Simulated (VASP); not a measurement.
# Co (P6_3/mmc) in VASP: a series of runs, part 3 of 3

VASP 6.6.1. The steps go on from the part before.

**5. Relaxation of cell and atoms, PBE, collinear spin, antiferromagnetic start**

The input, INCAR:

```
SYSTEM = Co
  PREC = Accurate
  ENCUT = 600
  EDIFF = 1E-7
  ISMEAR = -1
  SIGMA = 0.15
  LREAL = .FALSE.
  LASPH = .TRUE.
  NELM = 150
  ALGO = Normal
  ISIF = 3
  LWAVE = .FALSE.
  LCHARG = .FALSE.
  ISPIN = 2
  MAGMOM = 2.5 -2.5 2.5 -2.5
  LORBIT = 11
  LMAXMIX = 4
  GGA = PE
  IBRION = 2
  NSW = 80
  EDIFFG = -0.03
```

The input, KPOINTS:

```
Automatic mesh
0
G
  12 12 3
  0 0 0
```

The input, POSCAR:

```
Co
1.0
    2.4705617800      0.0000000000      0.0000000000
   -1.2352808900      2.1395692600      0.0000000000
    0.0000000000      0.0000000000      8.0882338000
Co
4
Direct
    0.0000000000      0.0000000000      0.0000000000
    0.3333333333      0.6666666667      0.2500000000
    0.0000000000      0.0000000000      0.5000000000
    0.6666666667      0.3333333333      0.7500000000
```

Potentials or basis: VASP PAW PBE potentials, release 64 (Co).

On the command line:

```console
$ cat potpaw_PBE.64/Co/POTCAR > POTCAR
$ mpirun -np 1 vasp_std > vasp.out
```

OUTCAR:

```text
SYSTEM = Co
   PREC = Accurate
   ENCUT = 600
   EDIFF = 1E-7
   ISMEAR = -1
   LREAL = .FALSE.
   LASPH = .TRUE.
   NELM = 150
   ISIF = 3
   ISPIN = 2
   LORBIT = 11
   GGA = PE
   IBRION = 2
   NSW = 80
   EDIFFG = -0.03

 ion  position               nearest neighbor table
   1  0.000  0.000  0.000-   2 2.47   4 2.47   4 2.47   2 2.47   4 2.47   2 2.47
   2  0.333  0.667  0.250-   1 2.47   3 2.47   1 2.47   3 2.47   1 2.47   3 2.47
   3  0.000  0.000  0.500-   2 2.47   4 2.47   4 2.47   2 2.47   4 2.47   2 2.47
   4  0.667  0.333  0.750-   1 2.47   3 2.47   1 2.47   3 2.47   1 2.47   3 2.47

  LATTYP: Found a hexagonal cell.
 ALAT       =     2.4705617800
 C/A-ratio  =     3.2738439757

  Lattice vectors:

 A1 = (   2.4705617800,   0.0000000000,   0.0000000000)
 A2 = (  -1.2352808900,   2.1395692600,   0.0000000000)
 A3 = (   0.0000000000,   0.0000000000,   8.0882338000)

Analysis of symmetry for initial positions (statically):
=====================================================================
 Subroutine PRICEL returns:
 Original cell was already a primitive cell.

 Routine SETGRP: Setting up the symmetry group for a
 hexagonal supercell.

 Subroutine GETGRP returns: Found 24 space group operations
 (whereof 12 operations were pure point group operations)
 out of a pool of 24 trial point group operations.

The static configuration has the point symmetry D_3d.
 The point group associated with its full space group is D_6h.

Analysis of symmetry for dynamics (positions and initial velocities):
=====================================================================
 Subroutine PRICEL returns:
 Original cell was already a primitive cell.

 Routine SETGRP: Setting up the symmetry group for a
 hexagonal supercell.

 Subroutine GETGRP returns: Found 24 space group operations
 (whereof 12 operations were pure point group operations)
 out of a pool of 24 trial point group operations.

The dynamic configuration has the point symmetry D_3d.
 The point group associated with its full space group is D_6h.

Analysis of structural, dynamic, and magnetic symmetry:
=====================================================================
[... 157 lines left out ...]

 number of electron      36.0000003 magnetization      -0.0086580

 Free energy of the ion-electron system (eV)
  ---------------------------------------------------
  ext. energy  EPLUGINS =         0.00000000
  ---------------------------------------------------
  free energy    TOTEN  =       -27.64332734 eV

  energy without entropy =      -26.93221695  energy(sigma->0) =      -27.28777215

------------------------ aborting loop because EDIFF is reached ----------------------------------------

  FORCE on cell =-STRESS in cart. coord.  units (eV):
  Direction    XX          YY          ZZ          XY          YZ          ZX
  --------------------------------------------------------------------------------------
  -------------------------------------------------------------------------------------
  Total       -1.7178482     -1.7178482     -2.3059963      0.0000000      0.0000000      0.0000000
  in kB      -64.3753501    -64.3753499    -86.4158549      0.0000000      0.0000000      0.0000000
  external PRESSURE =     -71.7221849 kB  Pullay stress =       0.0000000 kB
[... 141 lines left out ...]
--------------------------------------- Ionic step        5  -------------------------------------------

 number of electron      36.0000001 magnetization      -0.0003392

 Free energy of the ion-electron system (eV)
  ---------------------------------------------------
  ext. energy  EPLUGINS =         0.00000000
  ---------------------------------------------------
  free energy    TOTEN  =       -27.67580855 eV

  energy without entropy =      -26.99286825  energy(sigma->0) =      -27.33433840

 E-fermi :  10.8344     XC(G=0): -13.7025

 val. band max:       10.8322149332   @ k =   0.0833   0.0833   0.3333
 cond. band min:      10.8350904381   @ k =   0.1667   0.1667   0.3333
 fundamental gap:      0.0028755049
 Fermi energy:        10.8344226029

 spin component 1

 k-point     1 :       0.0000    0.0000    0.0000
  band No.  band energies     occupation
      1       1.7454      1.00000
      2       4.0788      1.00000
      3       4.0795      1.00000
      4       6.0033      1.00000
      5       8.4920      1.00000
      6       8.5002      1.00000
[... 589 lines left out ...]
     21      10.9739      0.28298
     22      11.1566      0.10455

 [... further k-points ...]

 spin component 2

 k-point     1 :       0.0000    0.0000    0.0000
  band No.  band energies     occupation
      1       1.7454      1.00000
      2       4.0787      1.00000
      3       4.0797      1.00000
      4       6.0033      1.00000
      5       8.4909      1.00000
      6       8.5011      1.00000
[... 622 lines left out ...]
  FREE ENERGIE OF THE ION-ELECTRON SYSTEM (eV)
  ---------------------------------------------------
  free  energy   TOTEN  =       -27.6758085519 eV

  energy  without entropy=      -26.9928682486  energy(sigma->0) =      -27.33433840

 reached required accuracy - stopping structural energy minimisation

 total charge

# of ion       s       p       d       tot
------------------------------------------
    1        0.504   0.556   7.306   8.366
    2        0.504   0.558   7.308   8.369
    3        0.504   0.556   7.306   8.366
    4        0.504   0.558   7.308   8.369
--------------------------------------------------
tot          2.016   2.226  29.229  33.471

 magnetization (x)

# of ion       s       p       d       tot
------------------------------------------
    1       -0.000   0.000   0.002   0.002
    2        0.000  -0.000  -0.002  -0.002
    3       -0.000   0.000   0.002   0.002
    4        0.000  -0.000  -0.002  -0.002
--------------------------------------------------
tot          0.000   0.000  -0.000  -0.000
```

OSZICAR:

```text
N       E                     dE             d eps       ncg     rms          rms(c)
DAV:   1     0.253581288614E+03    0.25358E+03   -0.17685E+04  3376   0.244E+03
DAV:   2    -0.130102824742E+02   -0.26659E+03   -0.25925E+03  3374   0.417E+02
[... 95 lines left out ...]
DAV:   5    -0.276758107561E+02    0.50612E-04   -0.15049E-04  5060   0.207E-01    0.115E-02
DAV:   6    -0.276758091235E+02    0.16326E-05   -0.14206E-05  3602   0.461E-02    0.842E-03
DAV:   7    -0.276758096039E+02   -0.48044E-06   -0.98753E-07  4458   0.100E-02    0.963E-03
DAV:   8    -0.276758089443E+02    0.65960E-06   -0.21607E-06  3792   0.154E-02    0.688E-03
DAV:   9    -0.276758085705E+02    0.37388E-06   -0.17583E-06  3728   0.147E-02    0.273E-03
DAV:  10    -0.276758085519E+02    0.18549E-07   -0.12378E-07  1742   0.469E-03
   5 F= -.27675809E+02 E0= -.27334338E+02  d E =-.364239E-03  mag=    -0.0002
```

Run time: 18 min. Hardware: 1 thread of Intel Xeon 8259CL, shared host; peak memory 0.24 GiB.

What came out:

| Item | Value |
| --- | --- |
| Free energy | -27.6758 eV |
| Relaxed volume | 10.35 Å³/atom |
| Relaxed cell | a = 2.450 Å, b = 2.450 Å, c = 7.965 Å, α = 90.00°, β = 90.00°, γ = 120.00° |
| Space group after relaxing (to 0.1 Å) | P6_3/mmc (No. 194) |
| Energy gained by relaxing | 8.1 meV/atom |
| Ionic steps | 5 |
| Pressure after relaxing | 0.1 GPa |
| Net moment | 0.00 μB per cell |
| Valence electrons inside the program's atomic spheres | Co 8.37 |

The path:
| step | energy change (eV) | largest force (eV/Å) | pressure (GPa) | volume (Å³) |
| --- | --- | --- | --- | --- |
| 1 | 0.0000 | 0.0000 | -7.17 | 42.75 |
| 2 | 0.0150 | 0.0000 | 10.22 | 39.86 |
| 3 | -0.0321 | 0.0000 | -0.01 | 41.40 |
| 4 | -0.0321 | 0.0000 | 0.18 | 41.38 |
| 5 | -0.0325 | 0.0000 | 0.12 | 41.39 |

Final structure:
```cif
data_structure
_symmetry_space_group_name_H-M 'P 1'
_symmetry_Int_Tables_number 1
_cell_length_a 2.4496
_cell_length_b 2.4496
_cell_length_c 7.9651
_cell_angle_alpha 90.000
_cell_angle_beta 90.000
_cell_angle_gamma 120.000
_cell_volume 41.39
loop_
_atom_site_label
_atom_site_type_symbol
_atom_site_fract_x
_atom_site_fract_y
_atom_site_fract_z
_atom_site_occupancy
Co1 Co 0.00000 0.00000 0.00000 1
Co2 Co 0.33333 0.66667 0.25000 1
Co3 Co 0.00000 0.00000 0.50000 1
Co4 Co 0.66667 0.33333 0.75000 1
```

Caveat: the highest band isn't always empty, so the run may have too few bands; the moments typed at the start vanished in this run.

A closer look at the VASP input:

There is a warning in the output of the VASP run above:

```
Your highest band is occupied at some k-points! Unless you are
performing a calculation for an insulator or semiconductor, without
unoccupied bands, you have included TOO FEW BANDS!! Please increase
the parameter NBANDS in file INCAR to ensure that the highest band
is unoccupied at all k-points. It is always recommended to include
a few unoccupied bands to accelerate the convergence of
molecular-dynamics runs (even for insulators or semiconductors),
since the presence of unoccupied bands improves wavefunction
prediction and helps to suppress 'band-crossings'.
```

With 22 bands the highest one wasn't always empty. A run without an empty band can't tell whether further states should be occupied, and if they should, its results are off.

The run was repeated with this line in the INCAR, all else as before:

```
NBANDS = 31
```

The warning no longer appears.

|  | first run | second run |
| --- | --- | --- |
| energy per atom, σ → 0 (eV) | -6.8336 | -6.8331 |
| relaxed volume per atom (Å³) | 10.35 | 10.35 |
| relaxed length of the first cell vector (Å) | 2.450 | 2.450 |
| relaxed length of the third cell vector (Å) | 7.965 | 7.967 |

Here the values hardly move, which could only be known by checking.

Both runs used VASP 6.6.1, the later one in a build with local bug fixes. The second took 6.5 min on one core of an Intel Xeon 6975P-C, on a shared host.
